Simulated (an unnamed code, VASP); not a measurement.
# Te2Mo: VASP beside the unnamed code

Wanted: the spread between two codes on one cell, functional and k mesh. The cell is taken from a series of runs on this material, whose earlier steps may have relaxed, scaled, displaced or heated it; both programs get it as it stands.

Program: the unnamed code. Level of theory: plane waves, with VASP 6.6.1 beside it; PBEsol. Results are calculated unless marked as measured.

**1. Starting point**

The cell holds 9 atoms: 3 Mo and 6 Te. Its edges and angles: a = 3.437 Å, b = 3.437 Å, c = 57.100 Å, α = 90.0°, β = 90.0°, γ = 120.0°. Vacuum lies along c.

Coordinates:

```xyz
9
Lattice="3.4375 0.0000 0.0000 -1.7187 2.9769 0.0000 0.0000 0.0000 57.1000" Properties=species:S:1:pos:R:3
Mo    0.0000    1.9846   21.8847
Mo    1.7187    0.9923   28.5500
Mo    0.0000    1.9846   35.2153
Te    1.7187    0.9923   23.7032
Te    1.7187    0.9923   20.0699
Te    0.0000    1.9846   30.3643
Te    0.0000    1.9846   26.7357
Te    1.7187    0.9923   37.0301
Te    1.7187    0.9923   33.3968
```

**2. VASP: G0W0 gap, PBEsol**

Quasiparticle shifts depend on high empty states and on the cores, so they are the hardest test of two PAW sets.

Lines of VASP's logs that name or quote its potential files are left out.

The run reads the wave functions of an earlier VASP run, which isn't shown here.

INCAR reads:

```
SYSTEM = Te2Mo
PREC = Accurate
ENCUT = 370
ISMEAR = 0
SIGMA = 0.01
LREAL = .FALSE.
GGA = PS
NBANDS = 352
LASPH = .TRUE.
ALGO = EVGW0
NELMGW = 1
ENCUTGW = 38
NOMEGA = 64
PRECFOCK = Fast
NBANDSGW = 48
LWAVE = .FALSE.
LCHARG = .FALSE.
```

POSCAR reads:

```
Te2Mo
1.0
    3.4374752561      0.0000000000      0.0000000000
   -1.7187376281      2.9769408967      0.0000000000
    0.0000000000      0.0000000000     57.1000000000
Mo Te
3 6
Direct
    0.3333333333      0.6666666667      0.3832689215
    0.6666666667      0.3333333333      0.5000000000
    0.3333333333      0.6666666667      0.6167310785
    0.6666666667      0.3333333333      0.4151172609
    0.6666666667      0.3333333333      0.3514869181
    0.3333333333      0.6666666667      0.5317733712
    0.3333333333      0.6666666667      0.4682266288
    0.6666666667      0.3333333333      0.6485130819
    0.6666666667      0.3333333333      0.5848827391
```

KPOINTS reads:

```
Automatic mesh
0
Gamma
9 9 1
0 0 0
```

Potentials, in the order of the species: Mo_sv_GW and Te_GW (PBE family, release 64).

Command:

```
$ mpirun -np 16 vasp_std
```

Numbers of over 12 decimals in the logs are rounded to 6 here.

The log of the run:

```text
[banner, memory and clock lines left out]
running   16 mpi-ranks, on    1 nodes
 distrk:  each k-point on   16 cores,    1 groups
 distr:  one band on    1 cores,   16 groups

 POSCAR found type information on POSCAR MoTe
 POSCAR found :  2 types and       9 ions
|                                                                             |
|           W    W    AA    RRRRR   N    N  II  N    N   GGGG   !!!           |
|           W    W   A  A   R    R  NN   N  II  NN   N  G    G  !!!           |
|           W    W  A    A  R    R  N N  N  II  N N  N  G       !!!           |
|           W WW W  AAAAAA  RRRRR   N  N N  II  N  N N  G  GGG   !            |
|           WW  WW  A    A  R   R   N   NN  II  N   NN  G    G                |
|           W    W  A    A  R    R  N    N  II  N    N   GGGG   !!!           |
|                                                                             |
|     For optimal performance we recommend to set                             |
|       NCORE = 2 up to number-of-cores-per-socket                            |
|     NCORE specifies how many cores store one orbital (NPAR=cpu/NCORE).      |
|     This setting can greatly improve the performance of VASP for DFT.       |
|     The default, NCORE=1 might be grossly inefficient on modern             |
|     multi-core architectures or massively parallel machines. Do your [...]  |
|     Unfortunately you need to use the default for GW and RPA                |
|     calculations (for HF NCORE is supported but not extensively tested      |
|     yet).                                                                   |
|                                                                             |

|                                                                             |
|               ----> ADVICE to this user running VASP <----                  |
|                                                                             |
|     You enforced a specific xc type in the INCAR file but a different       |
|     [... a line on the potential file left out ...]
|     I HOPE YOU KNOW WHAT YOU ARE DOING!                                     |
|                                                                             |

|                                                                             |
|           W    W    AA    RRRRR   N    N  II  N    N   GGGG   !!!           |
|           W    W   A  A   R    R  NN   N  II  NN   N  G    G  !!!           |
|           W    W  A    A  R    R  N N  N  II  N N  N  G       !!!           |
|           W WW W  AAAAAA  RRRRR   N  N N  II  N  N N  G  GGG   !            |
|           WW  WW  A    A  R   R   N   NN  II  N   NN  G    G                |
|           W    W  A    A  R    R  N    N  II  N    N   GGGG   !!!           |
|                                                                             |
|     The default for ENCUTGWSOFT is different in this version of VASP.       |
|     please manually set ENCUTGWSOFT =38 in the INCAR file.                  |
|                                                                             |

 LDA part: xc-table for (Slater+PW92), standard interpolation
 found WAVECAR, reading the header
|                                                                             |
|           W    W    AA    RRRRR   N    N  II  N    N   GGGG   !!!           |
|           W    W   A  A   R    R  NN   N  II  NN   N  G    G  !!!           |
|           W    W  A    A  R    R  N N  N  II  N N  N  G       !!!           |
|           W WW W  AAAAAA  RRRRR   N  N N  II  N  N N  G  GGG   !            |
|           WW  WW  A    A  R   R   N   NN  II  N   NN  G    G                |
|           W    W  A    A  R    R  N    N  II  N    N   GGGG   !!!           |
|                                                                             |
|     One of the lattice vectors is very long (>50 A), but AMIN is rather     |
|     large. This can spoil convergence since charge sloshing might occur     |
|     along the long lattice vector. If problems with convergence are         |
|     observed, try to decrease AMIN to a smaller value (e.g. 0.01).          |
|     Note: This warning only applies if the self-consistency cycle is        |
|     used.                                                                   |
|                                                                             |

 POSCAR, INCAR and KPOINTS ok, starting setup
 FFT: planning ... GRIDC
 FFT: planning ... GRID_SOFT
 FFT: planning ... GRID
 reading WAVECAR
 the WAVECAR file was read successfully
 initial charge from wavefunction

 The Fermi energy was updated, please check that it is located mid-gap
 values below the HOMO (VB) or above the LUMO (CB) will cause erroneous energies
 E-fermi :   0.6324

 calculate exact exchange contribution
 the WAVEDER file was read successfully
|                                                                             |
|           W    W    AA    RRRRR   N    N  II  N    N   GGGG   !!!           |
|           W    W   A  A   R    R  NN   N  II  NN   N  G    G  !!!           |
|           W    W  A    A  R    R  N N  N  II  N N  N  G       !!!           |
|           W WW W  AAAAAA  RRRRR   N  N N  II  N  N N  G  GGG   !            |
|           WW  WW  A    A  R   R   N   NN  II  N   NN  G    G                |
|           W    W  A    A  R    R  N    N  II  N    N   GGGG   !!!           |
|                                                                             |
|     Automatic setting of frequency mesh for GW failed. Frequency mesh       |
|     properly not suitable for determining QP energies. Consider             |
|     increasing number of kpoints.                                           |
|                                                                             |

energies w=
    0.000    0.000    0.653    0.000    1.305    0.000    1.954    0.000
    2.599    0.000    3.239    0.000    3.873    0.000    4.500    0.000
    5.119    0.000    5.731    0.000    6.334    0.000    6.929    0.000
    7.517    0.000    8.096    0.000    8.668    0.000    9.234    0.000
    9.793    0.000   10.347    0.000   10.897    0.000   11.443    0.000
   11.987    0.000   12.529    0.000   13.070    0.000   13.612    0.000
   14.156    0.000   14.704    0.000   15.255    0.000   15.813    0.000
   16.378    0.000   16.952    0.000   17.537    0.000   18.134    0.000
   18.747    0.000   19.377    0.000   20.026    0.000   20.697    0.000
   21.394    0.000   22.121    0.000   22.880    0.000   23.676    0.000
   24.515    0.000   25.402    0.000   26.344    0.000   27.349    0.000
   28.426    0.000   29.586    0.000   30.842    0.000   32.210    0.000
   33.707    0.000   35.358    0.000   37.190    0.000   39.238    0.000
   41.546    0.000   44.172    0.000   47.188    0.000   50.692    0.000
   54.815    0.000   59.741    0.000   65.728    0.000   73.159    0.000
   82.624    0.000   95.079    0.000  112.185    0.000  137.106    0.000
 responsefunction array rank=     336
 LDA part: xc-table for (Slater+PW92), standard interpolation

 allocating   4 responsefunctions rank=   336
 shmem allocating  64 responsefunctions rank=   336
 response function shared by NCSHMEM nodes    1
 Doing            4  frequencies on each core in blocks of           64
NQ=   1    0.0000    0.0000    0.0000,
|.........|.........|.........|.........|.........|.........|.........|.........
 performed       2383000 updates of chi_q(r,r)
 total number of BLAS operations       1891.66 Gflops
NQ=   2    0.1111    0.0000    0.0000,
|.........|.........|.........|.........|.........|.........|.........|.........
 performed       6185000 updates of chi_q(r,r)
 total number of BLAS operations       4909.92 Gflops
NQ=   3    0.2222    0.0000    0.0000,
|.........|.........|.........|.........|.........|.........|.........|.........
 performed       9987000 updates of chi_q(r,r)
 total number of BLAS operations       7702.61 Gflops
NQ=   4    0.3333    0.0000    0.0000,
|.........|.........|.........|.........|.........|.........|.........|.........
 performed      13789000 updates of chi_q(r,r)
 total number of BLAS operations      10876.13 Gflops
NQ=   5    0.4444    0.0000    0.0000,
|.........|.........|.........|.........|.........|.........|.........|.........
 performed      17591000 updates of chi_q(r,r)
 total number of BLAS operations      14010.47 Gflops
NQ=   6    0.1111    0.1111    0.0000,
|.........|.........|.........|.........|.........|.........|.........|.........
 performed      21697000 updates of chi_q(r,r)
 total number of BLAS operations      17106.69 Gflops
NQ=   7    0.2222    0.1111    0.0000,
|.........|.........|.........|.........|.........|.........|.........|.........
 performed      26411000 updates of chi_q(r,r)
 total number of BLAS operations      20873.01 Gflops
NQ=   8    0.3333    0.1111    0.0000,
|.........|.........|.........|.........|.........|.........|.........|.........
 performed      31125000 updates of chi_q(r,r)
 total number of BLAS operations      24711.18 Gflops
NQ=   9    0.4444    0.1111    0.0000,
|.........|.........|.........|.........|.........|.........|.........|.........
 performed      35231000 updates of chi_q(r,r)
 total number of BLAS operations      27707.36 Gflops
NQ=  10    0.2222    0.2222    0.0000,
|.........|.........|.........|.........|.........|.........|.........|.........
 performed      39337000 updates of chi_q(r,r)
 total number of BLAS operations      30946.38 Gflops
NQ=  11    0.3333    0.2222    0.0000,
|.........|.........|.........|.........|.........|.........|.........|.........
 performed      44051000 updates of chi_q(r,r)
 total number of BLAS operations      34409.18 Gflops
NQ=  12    0.3333    0.3333    0.0000,
|.........|.........|.........|.........|.........|.........|.........|.........
 performed      46805000 updates of chi_q(r,r)
 total number of BLAS operations      36015.75 Gflops
 resolving degeneracies of screened two electron integrals

 calculate QP shifts <psi_nk| G(iteration)W_0 |psi_nk>: iteration 1
 entering main loop
```

From OUTCAR (step 2):

```text
ion  position               nearest neighbor table
   1  0.333  0.667  0.383-   5 2.69   5 2.69   5 2.69   4 2.69   4 2.69   4 2.69
   2  0.667  0.333  0.500-   6 2.69   7 2.69   6 2.69   7 2.69   6 2.69   7 2.69
   3  0.333  0.667  0.617-   8 2.69   8 2.69   8 2.69   9 2.69   9 2.69   9 2.69
   4  0.667  0.333  0.415-   1 2.69   1 2.69   1 2.69   7 3.62   7 3.62   7 3.62   5 3.63
   5  0.667  0.333  0.351-   1 2.69   1 2.69   1 2.69   4 3.63
   6  0.333  0.667  0.532-   2 2.69   2 2.69   2 2.69   9 3.62   9 3.62   9 3.62   7 3.63
   7  0.333  0.667  0.468-   2 2.69   2 2.69   2 2.69   4 3.62   4 3.62   4 3.62   6 3.63
   8  0.667  0.333  0.649-   3 2.69   3 2.69   3 2.69   9 3.63
   9  0.667  0.333  0.585-   3 2.69   3 2.69   3 2.69   6 3.62   6 3.62   6 3.62   8 3.63

  LATTYP: Found a hexagonal cell.
 ALAT       =     3.4374752561
 C/A-ratio  =    16.6110286608

 Subroutine GETGRP returns: Found 12 space group operations
 (whereof 12 operations were pure point group operations)

The static configuration has the point symmetry D_3h.

 Found     12 irreducible k-points:

   k-points           NKPTS =     12   k-points in BZ     NKDIM =     81   number of bands    NBANDS=    352

   dimension x,y,z NGX =    24 NGY =   24 NGZ =  360
   dimension x,y,z NGXF=    48 NGYF=   48 NGZF=  720

   ENCUT  =  370.0 eV  27.19 Ry    5.21 a.u.   5.39  5.39 89.56*2*pi/ulx,y,z

   NELECT =      78.0000    total number of electrons

  energy-cutoff  :      370.00
  volume of cell :      584.31
      direct lattice vectors                 reciprocal lattice vectors
     3.437475256  0.000000000  0.000000000     0.290911185  0.167957651  0.000000000
    -1.718737628  2.976940897  0.000000000     0.000000000  0.335915302  0.000000000
     0.000000000  0.000000000 57.100000000     0.000000000  0.000000000  0.017513135

 k-points in reciprocal lattice and weights: Automatic mesh
   0.00000000  0.00000000  0.00000000       0.012
   0.11111111  0.00000000  0.00000000       0.074
   0.22222222  0.00000000  0.00000000       0.074
   0.33333333  0.00000000  0.00000000       0.074
   0.44444444  0.00000000  0.00000000       0.074
   0.11111111  0.11111111  0.00000000       0.074
   0.22222222  0.11111111  0.00000000       0.148
   0.33333333  0.11111111  0.00000000       0.148
   0.44444444  0.11111111  0.00000000       0.074
   0.22222222  0.22222222  0.00000000       0.074
   0.33333333  0.22222222  0.00000000       0.148
   0.33333333  0.33333333  0.00000000       0.025

 E-fermi :   0.6324

 QP shifts <psi_nk| G(iteration)W_0 |psi_nk>: iteration 1
 for sc-GW calculations column KS-energies equals QP-energies in previous step
 and V_xc(KS)=  KS-energies - (<T + V_ion + V_H > + <T+V_H+V_ion>^1  + <V_x>^1)
 k-point   1 :       0.0000    0.0000    0.0000
  band No.  KS-energies  QP-energies   sigma(KS)   V_xc(KS)     V^pw_x(r,r')   Z            occupation Imag(sigma)
    ...
     36      -0.7494      -0.0639     -15.1491     -16.0557     -16.7561       0.7560       2.0000       0.1503
     37      -0.7494      -0.0639     -15.1491     -16.0557     -16.7561       0.7560       2.0000       0.1503
     38       0.3158       0.8762     -13.3481     -14.0752     -14.4544       0.7707       2.0000       0.0987
     39       0.3158       0.8762     -13.3481     -14.0752     -14.4544       0.7707       2.0000       0.0987
     40       3.2652       4.3106     -11.5443     -12.8824      -8.5899       0.7812       0.0000      -0.2166
     41       3.2652       4.3106     -11.5443     -12.8824      -8.5899       0.7812       0.0000      -0.2166
     42       3.3318       4.3791     -11.5186     -12.8611      -8.5355       0.7802       0.0000      -0.2309
     43       3.3318       4.3791     -11.5186     -12.8611      -8.5355       0.7802       0.0000      -0.2309
    ...

 k-point   2 :       0.1111    0.0000    0.0000
  band No.  KS-energies  QP-energies   sigma(KS)   V_xc(KS)     V^pw_x(r,r')   Z            occupation Imag(sigma)
    ...
     36      -0.7179      -0.2974     -13.4219     -13.9752     -14.9874       0.7600       2.0000       0.1570
     37      -0.7159      -0.2936     -13.4088     -13.9633     -14.9807       0.7616       2.0000       0.1560
     38       0.1189       0.7166     -13.6819     -14.4624     -14.8309       0.7659       2.0000       0.1055
     39       0.2774       0.6960     -12.2039     -12.7380     -13.4667       0.7838       2.0000       0.1052
     40       2.6807       3.7442     -12.1737     -13.5459      -9.2069       0.7750       0.0000      -0.2077
     41       2.6933       3.7861     -12.2234     -13.6296      -9.2831       0.7771       0.0000      -0.1940
     42       2.7742       3.8466     -11.7682     -13.1524      -8.8118       0.7747       0.0000      -0.2228
     43       2.7742       3.8466     -11.7682     -13.1524      -8.8118       0.7747       0.0000      -0.2228
    ...

 k-point   3 :       0.2222    0.0000    0.0000
  band No.  KS-energies  QP-energies   sigma(KS)   V_xc(KS)     V^pw_x(r,r')   Z            occupation Imag(sigma)
    ...
     36      -0.9316      -0.5837     -12.9489     -13.4081     -14.6196       0.7575       2.0000       0.1756
     37      -0.9083      -0.4594     -13.7025     -14.2998     -15.3335       0.7515       2.0000       0.1754
     38      -0.6432      -0.1098     -13.6781     -14.3809     -15.1535       0.7590       2.0000       0.1481
     39      -0.5149      -0.1201     -12.4251     -12.9351     -13.9171       0.7739       2.0000       0.1376
     40       1.6128       2.6562     -12.6458     -14.0073      -9.8617       0.7664       0.0000      -0.1735
     41       1.7587       2.8125     -12.6380     -14.0151      -9.8064       0.7653       0.0000      -0.1861
     42       1.9741       3.0625     -12.9967     -14.4191     -10.0771       0.7651       0.0000      -0.1917
     43       2.2685       3.4759     -13.2434     -14.8109     -10.2791       0.7703       0.0000      -0.1858
    ...

 k-point   4 :       0.3333    0.0000    0.0000
  band No.  KS-energies  QP-energies   sigma(KS)   V_xc(KS)     V^pw_x(r,r')   Z            occupation Imag(sigma)
    ...
     36      -0.9835      -0.5023     -13.7483     -14.3858     -15.3833       0.7549       2.0000       0.1718
     37      -0.6077      -0.1663     -12.9979     -13.5732     -14.6545       0.7672       2.0000       0.1531
     38      -0.4832      -0.0183     -13.3038     -13.9125     -14.8787       0.7637       2.0000       0.1505
     39      -0.4053       0.1036     -13.5269     -14.1930     -15.0395       0.7640       2.0000       0.1408
     40       1.3688       2.4834     -13.8467     -15.3236     -10.9658       0.7547       0.0000      -0.1736
     41       1.5645       2.6856     -13.7365     -15.2228     -10.7671       0.7543       0.0000      -0.1914
     42       1.7635       2.8887     -13.8814     -15.3669     -11.1128       0.7574       0.0000      -0.1791
     43       1.8440       2.9691     -13.7759     -15.2623     -10.6971       0.7570       0.0000      -0.2029
    ...

[... 4 further parts left out ...]
```

**Going back to the frequency grid**

The log of VASP's run of step 2 holds a warning that should have been acted on:

```text
 -----------------------------------------------------------------------------
|                                                                             |
|           W    W    AA    RRRRR   N    N  II  N    N   GGGG   !!!           |
|           W    W   A  A   R    R  NN   N  II  NN   N  G    G  !!!           |
|           W    W  A    A  R    R  N N  N  II  N N  N  G       !!!           |
|           W WW W  AAAAAA  RRRRR   N  N N  II  N  N N  G  GGG   !            |
|           WW  WW  A    A  R   R   N   NN  II  N   NN  G    G                |
|           W    W  A    A  R    R  N    N  II  N    N   GGGG   !!!           |
|                                                                             |
|     Automatic setting of frequency mesh for GW failed. Frequency mesh       |
|     properly not suitable for determining QP energies. Consider             |
|     increasing number of kpoints.                                           |
|                                                                             |
 -----------------------------------------------------------------------------
```

The input set NOMEGA = 64 and nothing else about the grid, which reaches 137 eV with a spacing of 0.55 eV near 10 eV. Its first step, 0.65 eV, is too large beside a starting gap of 0.63 eV. The warning suggests more k points, but the grid itself can be refined on the same mesh. Unless CSHIFT is set, fewer frequencies also mean a wider broadening of the response, and a wide broadening shifts the quasiparticle levels.

The cure is more frequencies, with the end of the grid's dense part (OMEGAMAX) set by hand. CSHIFT is fixed as well, or the broadening would change with every grid. After a fresh ground state and empty bands, the GW step runs with these changes:

```diff
-NOMEGA = 64
+NOMEGA = 384
+MAXMEM = 1400
+OMEGAMAX = 30
+CSHIFT = 0.2
```

MAXMEM only caps each rank's memory. One finer run alone wouldn't show convergence, so it is part of a series:

| run | NOMEGA | OMEGAMAX (eV) | CSHIFT (eV) | spacing near 10 eV (eV) | grid warning | gap (eV) |
| --- | --- | --- | --- | --- | --- | --- |
| first run | 64 | default | default | 0.55 | yes | 1.101 |
| the same again | 64 | default | default | 0.55 | yes | 1.101 |
| test | 192 | 30 | 0.4 | 0.23 | no | 0.986 |
| test | 192 | 30 | 0.2 | 0.23 | no | 0.958 |
| rerun | 384 | 30 | 0.2 | 0.14 | no | 0.960 |

Doubling the grid from 192 to 384 points moves the gap by 3 meV, and the warning is gone. Halving the broadening from 0.4 to 0.2 eV moves it by 28 meV. That leaves about 0.03 eV of doubt from the frequency integration. Differences are taken before rounding. The first run was on 16 MPI ranks of Intel Xeon 6975P-C (Granite Rapids), shared host. The new runs used another build of VASP 6.6.1, on 32 MPI ranks of AMD EPYC (Zen 3) in a virtual machine, shared host.

The quasiparticle gap on this mesh is 0.96 eV, not 1.10 eV: the first grid put it 0.14 eV (15 %) too high. The smallest direct gap goes from 1.41 to 1.28 eV. Any other number that rests on VASP's first quasiparticle levels is still that of the coarse grid. Convergence in the bands, the response cutoff and the k mesh is a separate matter, which this test doesn't settle.

(Continued in part 2 of 2.)

[Lines on the potential files, build, host, timing and source positions are cut from VASP's logs without a mark.]

[Logs are printed without paths, hosts, clocks, repeated set-up lines and the standing remarks that a program may print on its own settings, such as how far it seeks lower states.]

[Hosts, paths, dates, database ids (printed as entryN), source tags and the programs' standing remarks are cut or masked in the printed files.]

[VASP runs that did not converge can be left out without a line of their own.]
